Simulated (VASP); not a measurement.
# Quasiparticle energies of GeS in VASP, part 3 of 4

Wanted: how far GW moves the Kohn-Sham levels of GeS. The cell has space group Pnma. The start is a cell from a database of measured crystal structures.

VASP 6.6.1, plane waves and PAW; the level of theory is named at each step.

So far. Step 3 (Ground state): The cell has a gap of 1.00 eV on mesh and path. Spin-orbit coupling is left out, which can shift or reorder these edges. Forces of up to 0.16 eV/Å remain in these settings. Step 4 (Empty bands): WAVECAR now holds 496 bands for 80 electrons. Its independent-particle dielectric tensor has xx, yy, zz = 30.1, 14.7, 14.0 on this mesh, which isn't tested for convergence in mesh or bands and lacks local fields.

**5. evGW0**

This step: evGW0 on LDA; plane waves and PAW (Ge_d_GW, S_GW) (VASP 6.6.1).

The lowest NBANDSGW levels in G are updated for four passes while W stays fixed, so the result depends less on the starting levels.

Input file INCAR:

```
SYSTEM = GeS
PREC = Accurate
ENCUT = 400
ISMEAR = 0
SIGMA = 0.01
LREAL = .FALSE.
GGA = CA
NBANDS = 496
ALGO = EVGW0
NELMGW = 4
ENCUTGW = 120
NOMEGA = 48
PRECFOCK = Fast
NBANDSGW = 48
LWAVE = .FALSE.
LCHARG = .FALSE.
```

Input file POSCAR:

```
GeS
1.0
   10.4810000000      0.0000000000      0.0000000000
    0.0000000000      3.6460000000      0.0000000000
    0.0000000000      0.0000000000      4.2990000000
Ge S
4 4
Direct
    0.1224592533      0.2500000000      0.1276896052
    0.3775407467      0.7500000000      0.6276896052
    0.6224592533      0.2500000000      0.3723103948
    0.8775407467      0.7500000000      0.8723103948
    0.8491563107      0.2500000000      0.5020707314
    0.6508436893      0.7500000000      0.0020707314
    0.3491563107      0.2500000000      0.9979292686
    0.1508436893      0.7500000000      0.4979292686
```

Input file KPOINTS:

```
Automatic mesh
0
Gamma
1 4 4
0 0 0
```

PAW data sets: Ge_d_GW and S_GW (LDA family, release 64).

Command:

```
$ mpirun -np 8 vasp_std
```

Output:

```text
[banner, memory and clock lines left out]
running    8 mpi-ranks, on    1 nodes
 distrk:  each k-point on    8 cores,    1 groups
 distr:  one band on    1 cores,    8 groups

 POSCAR found type information on POSCAR GeS
 POSCAR found :  2 types and       8 ions
 [... a notice as in an earlier step ...]

|                                                                             |
|           W    W    AA    RRRRR   N    N  II  N    N   GGGG   !!!           |
|           W    W   A  A   R    R  NN   N  II  NN   N  G    G  !!!           |
|           W    W  A    A  R    R  N N  N  II  N N  N  G       !!!           |
|           W WW W  AAAAAA  RRRRR   N  N N  II  N  N N  G  GGG   !            |
|           WW  WW  A    A  R   R   N   NN  II  N   NN  G    G                |
|           W    W  A    A  R    R  N    N  II  N    N   GGGG   !!!           |
|                                                                             |
|     The default for ENCUTGWSOFT is different in this version of VASP.       |
|     please manually set ENCUTGWSOFT =120 in the INCAR file.                 |
|                                                                             |

 LDA part: xc-table for (Slater(with rela. corr.)+CA(PZ))
 , standard interpolation
 found WAVECAR, reading the header
 POSCAR, INCAR and KPOINTS ok, starting setup
 FFT: planning ... GRIDC
 FFT: planning ... GRID_SOFT
 FFT: planning ... GRID
 reading WAVECAR
 the WAVECAR file was read successfully
 initial charge from wavefunction
 available memory per node:     88.30 GB, setting MAXMEM to     90421

 The Fermi energy was updated, please check that it is located mid-gap
 values below the HOMO (VB) or above the LUMO (CB) will cause erroneous energies
 E-fermi :   4.2007

 calculate exact exchange contribution
 the WAVEDER file was read successfully
energies w=
    0.000    0.000    0.447    0.000    0.893    0.000    1.335    0.000
    1.772    0.000    2.203    0.000    2.626    0.000    3.042    0.000
    3.449    0.000    3.850    0.000    4.243    0.000    4.629    0.000
    5.011    0.000    5.387    0.000    5.761    0.000    6.132    0.000
    6.504    0.000    6.876    0.000    7.251    0.000    7.631    0.000
    8.017    0.000    8.412    0.000    8.818    0.000    9.239    0.000
    9.676    0.000   10.133    0.000   10.615    0.000   11.127    0.000
   11.673    0.000   12.262    0.000   12.901    0.000   13.601    0.000
   14.375    0.000   15.238    0.000   16.213    0.000   17.326    0.000
   18.615    0.000   20.130    0.000   21.940    0.000   24.147    0.000
   26.903    0.000   30.443    0.000   35.157    0.000   41.742    0.000
   51.567    0.000   67.757    0.000   99.318    0.000  187.334    0.000
 responsefunction array rank=     504
 LDA part: xc-table for (Slater(with rela. corr.)+CA(PZ))
 , standard interpolation

 min. memory requirement per mpi rank    379.3 MB, per node   3034.2 MB

 allocating   6 responsefunctions rank=   504
 shmem allocating  48 responsefunctions rank=   504
 response function shared by NCSHMEM nodes    1
 Doing            6  frequencies on each core in blocks of           48
NQ=   1    0.0000    0.0000    0.0000,
|.........|.........|.........|.........|.........|.........|.........|.........
 performed       1012000 updates of chi_q(r,r)
[... 7 lines left out ...]
 performed       3274000 updates of chi_q(r,r)
 total number of BLAS operations       6143.03 Gflops
NQ=   4    0.0000    0.0000    0.2500,
|.........|.........|.........|.........|.........|.........|.........|.........
 performed       4524000 updates of chi_q(r,r)
 total number of BLAS operations       8583.98 Gflops
NQ=   5    0.0000    0.2500    0.2500,
|.........|.........|.........|.........|.........|.........|.........|.........
 performed       5869000 updates of chi_q(r,r)
 total number of BLAS operations      11084.78 Gflops
NQ=   6    0.0000    0.5000    0.2500,
|.........|.........|.........|.........|.........|.........|.........|.........
 performed       7119000 updates of chi_q(r,r)
 total number of BLAS operations      13585.39 Gflops
NQ=   7    0.0000    0.0000    0.5000,
|.........|.........|.........|.........|.........|.........|.........|.........
 performed       8131000 updates of chi_q(r,r)
 total number of BLAS operations      15609.84 Gflops
NQ=   8    0.0000    0.2500    0.5000,
|.........|.........|.........|.........|.........|.........|.........|.........
 performed       9381000 updates of chi_q(r,r)
 total number of BLAS operations      18031.07 Gflops
NQ=   9    0.0000    0.5000    0.5000,
|.........|.........|.........|.........|.........|.........|.........|.........
 performed      10393000 updates of chi_q(r,r)
 total number of BLAS operations      19865.83 Gflops
 resolving degeneracies of screened two electron integrals

 calculate QP shifts <psi_nk| G(iteration)W_0 |psi_nk>: iteration 1
 allocating   6 responsefunctions rank=   504
 shmem allocating  48 responsefunctions rank=   504
 response function shared by NCSHMEM nodes    1
 Doing            6  frequencies on each core in blocks of           48
NQ=   1    0.0000    0.0000    0.0000,
|.........|.........|.........|.........|.........|.........|.........|.........
 performed       1012000 updates of chi_q(r,r)
 total number of BLAS operations       1920.55 Gflops
NQ=   2    0.0000    0.2500    0.0000,
|.........|.........|.........|.........|.........|.........|.........|.........
 performed       2262000 updates of chi_q(r,r)
 total number of BLAS operations       4292.81 Gflops
NQ=   3    0.0000    0.5000    0.0000,
|.........|.........|.........|.........|.........|.........|.........|.........
 performed       3274000 updates of chi_q(r,r)
 total number of BLAS operations       6143.03 Gflops
NQ=   4    0.0000    0.0000    0.2500,
|.........|.........|.........|.........|.........|.........|.........|.........
 performed       4524000 updates of chi_q(r,r)
 total number of BLAS operations       8583.98 Gflops
NQ=   5    0.0000    0.2500    0.2500,
|.........|.........|.........|.........|.........|.........|.........|.........
 performed       5869000 updates of chi_q(r,r)
 total number of BLAS operations      11084.78 Gflops
NQ=   6    0.0000    0.5000    0.2500,
|.........|.........|.........|.........|.........|.........|.........|.........
 performed       7119000 updates of chi_q(r,r)
 total number of BLAS operations      13585.39 Gflops
NQ=   7    0.0000    0.0000    0.5000,
|.........|.........|.........|.........|.........|.........|.........|.........
 performed       8131000 updates of chi_q(r,r)
 total number of BLAS operations      15609.84 Gflops
NQ=   8    0.0000    0.2500    0.5000,
|.........|.........|.........|.........|.........|.........|.........|.........
 performed       9381000 updates of chi_q(r,r)
 total number of BLAS operations      18031.07 Gflops
NQ=   9    0.0000    0.5000    0.5000,
|.........|.........|.........|.........|.........|.........|.........|.........
 performed      10393000 updates of chi_q(r,r)
 total number of BLAS operations      19865.83 Gflops
 resolving degeneracies of screened two electron integrals

 calculate QP shifts <psi_nk| G(iteration)W_0 |psi_nk>: iteration 2
 allocating   6 responsefunctions rank=   504
 shmem allocating  48 responsefunctions rank=   504
 response function shared by NCSHMEM nodes    1
 Doing            6  frequencies on each core in blocks of           48
NQ=   1    0.0000    0.0000    0.0000,
|.........|.........|.........|.........|.........|.........|.........|.........
 performed       1012000 updates of chi_q(r,r)
 total number of BLAS operations       1920.55 Gflops
NQ=   2    0.0000    0.2500    0.0000,
|.........|.........|.........|.........|.........|.........|.........|.........
 performed       2262000 updates of chi_q(r,r)
 total number of BLAS operations       4292.81 Gflops
NQ=   3    0.0000    0.5000    0.0000,
|.........|.........|.........|.........|.........|.........|.........|.........
 performed       3274000 updates of chi_q(r,r)
 total number of BLAS operations       6143.03 Gflops
NQ=   4    0.0000    0.0000    0.2500,
|.........|.........|.........|.........|.........|.........|.........|.........
 performed       4524000 updates of chi_q(r,r)
 total number of BLAS operations       8583.98 Gflops
NQ=   5    0.0000    0.2500    0.2500,
|.........|.........|.........|.........|.........|.........|.........|.........
 performed       5869000 updates of chi_q(r,r)
 total number of BLAS operations      11084.78 Gflops
NQ=   6    0.0000    0.5000    0.2500,
|.........|.........|.........|.........|.........|.........|.........|.........
 performed       7119000 updates of chi_q(r,r)
 total number of BLAS operations      13585.39 Gflops
NQ=   7    0.0000    0.0000    0.5000,
|.........|.........|.........|.........|.........|.........|.........|.........
 performed       8131000 updates of chi_q(r,r)
 total number of BLAS operations      15609.84 Gflops
NQ=   8    0.0000    0.2500    0.5000,
|.........|.........|.........|.........|.........|.........|.........|.........
 performed       9381000 updates of chi_q(r,r)
 total number of BLAS operations      18031.07 Gflops
NQ=   9    0.0000    0.5000    0.5000,
|.........|.........|.........|.........|.........|.........|.........|.........
 performed      10393000 updates of chi_q(r,r)
 total number of BLAS operations      19865.83 Gflops
 resolving degeneracies of screened two electron integrals

 calculate QP shifts <psi_nk| G(iteration)W_0 |psi_nk>: iteration 3
 allocating   6 responsefunctions rank=   504
 shmem allocating  48 responsefunctions rank=   504
 response function shared by NCSHMEM nodes    1
 Doing            6  frequencies on each core in blocks of           48
NQ=   1    0.0000    0.0000    0.0000,
|.........|.........|.........|.........|.........|.........|.........|.........
 performed       1012000 updates of chi_q(r,r)
 total number of BLAS operations       1920.55 Gflops
NQ=   2    0.0000    0.2500    0.0000,
|.........|.........|.........|.........|.........|.........|.........|.........
 performed       2262000 updates of chi_q(r,r)
 total number of BLAS operations       4292.81 Gflops
NQ=   3    0.0000    0.5000    0.0000,
|.........|.........|.........|.........|.........|.........|.........|.........
 performed       3274000 updates of chi_q(r,r)
 total number of BLAS operations       6143.03 Gflops
NQ=   4    0.0000    0.0000    0.2500,
|.........|.........|.........|.........|.........|.........|.........|.........
 performed       4524000 updates of chi_q(r,r)
 total number of BLAS operations       8583.98 Gflops
NQ=   5    0.0000    0.2500    0.2500,
|.........|.........|.........|.........|.........|.........|.........|.........
 performed       5869000 updates of chi_q(r,r)
 total number of BLAS operations      11084.78 Gflops
NQ=   6    0.0000    0.5000    0.2500,
|.........|.........|.........|.........|.........|.........|.........|.........
 performed       7119000 updates of chi_q(r,r)
 total number of BLAS operations      13585.39 Gflops
NQ=   7    0.0000    0.0000    0.5000,
|.........|.........|.........|.........|.........|.........|.........|.........
 performed       8131000 updates of chi_q(r,r)
 total number of BLAS operations      15609.84 Gflops
NQ=   8    0.0000    0.2500    0.5000,
|.........|.........|.........|.........|.........|.........|.........|.........
 performed       9381000 updates of chi_q(r,r)
 total number of BLAS operations      18031.07 Gflops
NQ=   9    0.0000    0.5000    0.5000,
|.........|.........|.........|.........|.........|.........|.........|.........
 performed      10393000 updates of chi_q(r,r)
 total number of BLAS operations      19865.83 Gflops
 resolving degeneracies of screened two electron integrals

 calculate QP shifts <psi_nk| G(iteration)W_0 |psi_nk>: iteration 4
 entering main loop
```

The job ended after 27 min (8 MPI ranks of AMD EPYC 7R43, shared host; peak memory 3.6 GiB).

OUTCAR, selected parts (step 5):

```text
   k-points           NKPTS =      9   k-points in BZ     NKDIM =     16   number of bands    NBANDS=    496

   NELECT =      80.0000    total number of electrons

 E-fermi :   4.2007

 QP shifts <psi_nk| G(iteration)W_0 |psi_nk>: iteration 1
 for sc-GW calculations column KS-energies equals QP-energies in previous step
 and V_xc(KS)=  KS-energies - (<T + V_ion + V_H > + <T+V_H+V_ion>^1  + <V_x>^1)
 k-point   1 :       0.0000    0.0000    0.0000
  band No.  KS-energies  QP-energies   sigma(KS)   V_xc(KS)     V^pw_x(r,r')   Z            occupation Imag(sigma)
    ...
     37       2.0675       1.8062     -13.8470     -13.4903     -15.8651       0.7326       2.0000       0.1438
     38       2.8243       2.6108     -12.7732     -12.4821     -14.4923       0.7336       2.0000       0.1356
     39       2.8771       2.6286     -12.9069     -12.5693     -14.5567       0.7361       2.0000       0.1260
     40       3.7003       3.5566     -13.2658     -13.0722     -14.5683       0.7423       2.0000       0.1120
     41       4.7011       5.0657     -10.3584     -10.8379      -6.3931       0.7603       0.0000      -0.0900
     42       6.1765       6.4919     -10.4356     -10.8495      -6.3797       0.7619       0.0000      -0.1005
     43       6.3589       6.7381     -10.5273     -11.0252      -6.2861       0.7616       0.0000      -0.1076
     44       6.6349       7.1078     -11.1346     -11.7634      -6.7547       0.7521       0.0000      -0.1197
    ...

 k-point   2 :       0.0000    0.2500    0.0000
  band No.  KS-energies  QP-energies   sigma(KS)   V_xc(KS)     V^pw_x(r,r')   Z            occupation Imag(sigma)
    ...
     37       1.8408       1.5673     -12.8436     -12.4696     -14.7648       0.7312       2.0000       0.1493
     38       2.9208       2.6705     -13.2318     -12.8915     -14.9744       0.7354       2.0000       0.1291
     39       3.0844       2.8944     -12.6583     -12.4021     -13.9881       0.7419       2.0000       0.1150
     40       3.3272       3.1898     -12.9446     -12.7597     -14.1615       0.7432       2.0000       0.1105
     41       5.1385       5.4610     -10.4186     -10.8400      -6.6689       0.7653       0.0000      -0.0827
     42       5.1573       5.5571     -10.4307     -10.9583      -6.2797       0.7579       0.0000      -0.0994
     43       5.9131       6.3562     -10.9031     -11.4869      -6.9442       0.7590       0.0000      -0.0901
     44       6.6221       7.0036     -10.6290     -11.1338      -6.4575       0.7558       0.0000      -0.1081
    ...

 QP shifts <psi_nk| G(iteration)W_0 |psi_nk>: iteration 2
 k-point   1 :       0.0000    0.0000    0.0000
  band No. old QP-enery  QP-energies   sigma(KS)   T+V_ion+V_H  V^pw_x(r,r')   Z            occupation Imag(sigma)
    ...
     37       1.8062       1.7572     -13.8184      15.5578     -15.8651       0.7336       2.0000       0.1458
     38       2.6108       2.5741     -12.7457      15.3065     -14.4923       0.7352       2.0000       0.1388
     39       2.6286       2.5857     -12.8760      15.4464     -14.5567       0.7374       2.0000       0.1289
     40       3.5566       3.5284     -13.2538      16.7725     -14.5683       0.7444       2.0000       0.1130
     41       5.0657       5.1116     -10.4130      15.5390      -6.3931       0.7607       0.0000      -0.0929
     42       6.4919       6.5294     -10.4850      17.0261      -6.3797       0.7623       0.0000      -0.1028
     43       6.7381       6.7822     -10.5881      17.3841      -6.2861       0.7614       0.0000      -0.1113
     44       7.1078       7.1632     -11.2167      18.3983      -6.7547       0.7517       0.0000      -0.1273
    ...

 QP shifts <psi_nk| G(iteration)W_0 |psi_nk>: iteration 3
 k-point   1 :       0.0000    0.0000    0.0000
  band No. old QP-enery  QP-energies   sigma(KS)   T+V_ion+V_H  V^pw_x(r,r')   Z            occupation Imag(sigma)
    ...
     37       1.7572       1.7469     -13.8147      15.5578     -15.8651       0.7338       2.0000       0.1462
     38       2.5741       2.5662     -12.7432      15.3065     -14.4923       0.7353       2.0000       0.1392
     39       2.5857       2.5769     -12.8727      15.4464     -14.5567       0.7376       2.0000       0.1293
     40       3.5284       3.5219     -13.2529      16.7725     -14.5683       0.7449       2.0000       0.1131
     41       5.1116       5.1156     -10.4221      15.5390      -6.3931       0.7609       0.0000      -0.0933
     42       6.5294       6.5328     -10.4923      17.0261      -6.3797       0.7625       0.0000      -0.1034
     43       6.7822       6.7862     -10.5966      17.3841      -6.2861       0.7613       0.0000      -0.1120
     44       7.1632       7.1685     -11.2280      18.3983      -6.7547       0.7516       0.0000      -0.1288
    ...

 QP shifts <psi_nk| G(iteration)W_0 |psi_nk>: iteration 4
 k-point   1 :       0.0000    0.0000    0.0000
  band No. old QP-enery  QP-energies   sigma(KS)   T+V_ion+V_H  V^pw_x(r,r')   Z            occupation Imag(sigma)
    ...
     37       1.7469       1.7444     -13.8143      15.5578     -15.8651       0.7338       2.0000       0.1462
     38       2.5662       2.5642     -12.7429      15.3065     -14.4923       0.7354       2.0000       0.1393
     39       2.5769       2.5748     -12.8723      15.4464     -14.5567       0.7376       2.0000       0.1294
     40       3.5219       3.5202     -13.2529      16.7725     -14.5683       0.7450       2.0000       0.1131
     41       5.1156       5.1156     -10.4234      15.5390      -6.3931       0.7610       0.0000      -0.0935
     42       6.5328       6.5327     -10.4934      17.0261      -6.3797       0.7625       0.0000      -0.1036
     43       6.7862       6.7863     -10.5979      17.3841      -6.2861       0.7613       0.0000      -0.1122
     44       7.1685       7.1687     -11.2296      18.3983      -6.7547       0.7515       0.0000      -0.1291
    ...

[... 8 parts as in an earlier step ...]

[... 28 further parts left out ...]
```

This step gave:

```yaml
quasiparticle_gap_on_the_mesh: 1.595 eV
smallest_direct_quasiparticle_gap_on_the_mesh: 1.595 eV
gap_of_the_starting_orbitals_on_the_mesh: 1.001 eV
```

QP gap by iteration, by row:

```
iteration  gap (eV)  direct gap (eV)
        1     1.509            1.509
        2     1.583            1.583
        3     1.594            1.594
        4     1.595            1.595
```

GW takes the gap from 1.001 to 1.595 eV. Spin-orbit coupling is left out. The value holds for 496 bands, ENCUTGW = 120 eV and this mesh, and isn't shown to be converged in them.

**Rerun on a finer frequency grid**

One setting of the run of step 5 needs a second look, although the log doesn't warn of it: the frequency grid. With NOMEGA = 48 and the range left to VASP, the grid reaches 187 eV, and near 10 eV its points lie 0.46 eV apart. Unless CSHIFT is set, fewer frequencies also mean a wider broadening of the response, and a wide broadening shifts the quasiparticle levels.

The cure is more frequencies, with the end of the grid's dense part (OMEGAMAX) set by hand. CSHIFT is fixed as well, or the broadening would change with every grid. After a fresh ground state and empty bands, the GW step runs with these changes:

```diff
-NOMEGA = 48
+NOMEGA = 384
+MAXMEM = 1400
+OMEGAMAX = 30
+CSHIFT = 0.2
```

MAXMEM only caps each rank's memory. Started by `mpirun -np 31 vasp_std`, it gives these band edges in OUTCAR:

```text
 k-point   1 :       0.0000    0.0000    0.0000
  band No. old QP-enery  QP-energies   sigma(KS)   T+V_ion+V_H  V^pw_x(r,r')   Z            occupation Imag(sigma)
    ...
     40       3.5590       3.5586     -13.2141      16.7725     -14.5683       0.7445       2.0000       0.0227
     41       5.1214       5.1226     -10.4160      15.5390      -6.3931       0.7641       0.0000      -0.0490
```

One finer run alone wouldn't show convergence, so it is part of a series:

| run | NOMEGA | OMEGAMAX (eV) | CSHIFT (eV) | spacing near 10 eV (eV) | gap (eV) | wall time |
| --- | --- | --- | --- | --- | --- | --- |
| first run | 48 | default | default | 0.46 | 1.595 | 27 min |
| the same again | 48 | default | default | 0.46 | 1.597 | 10 min |
| test | 192 | 30 | 0.4 | 0.30 | 1.585 | 17 min |
| test | 192 | 30 | 0.2 | 0.30 | 1.564 | 18 min |
| rerun | 384 | 30 | 0.2 | 0.15 | 1.564 | 28 min |

Doubling the grid from 192 to 384 points moves the gap by under 1 meV. Halving the broadening from 0.4 to 0.2 eV moves it by 22 meV. That leaves about 0.02 eV of doubt from the frequency integration. Differences are taken before rounding. The first run was on 8 MPI ranks of AMD EPYC 7R43 (Zen 3), shared host. The new runs used another build of VASP 6.6.1, on 31 MPI ranks of AMD EPYC (Zen 4) in a virtual machine, shared host.

The quasiparticle gap on this mesh is 1.56 eV, not 1.60 eV: the first grid put it 0.03 eV (2 %) too high. The GW correction to the starting gap is +0.56 eV in place of +0.59 eV. Anything else that rests on VASP's first quasiparticle levels still carries the first grid's error. The reruns keep the bands, response cutoff and k mesh of the first, so they say nothing about convergence in those.

(Continued in part 4 of 4.)

[Lines on the potential files, build, host, timing and source positions are cut from VASP's logs without a mark.]

[Logs are printed without paths, hosts, clocks, repeated set-up lines and the standing remarks that a program may print on its own settings, such as how far it seeks lower states.]

[Hosts, paths, dates, database ids (printed as entryN), source tags and the programs' standing remarks are cut or masked in the printed files.]

[Pressures printed for these runs are not shown converged in the cutoff: they can be off by several GPa and have the wrong sign.]

[In band tables of VASP the shares of atoms and orbitals are scaled to a sum of 1 inside the atoms' spheres.]
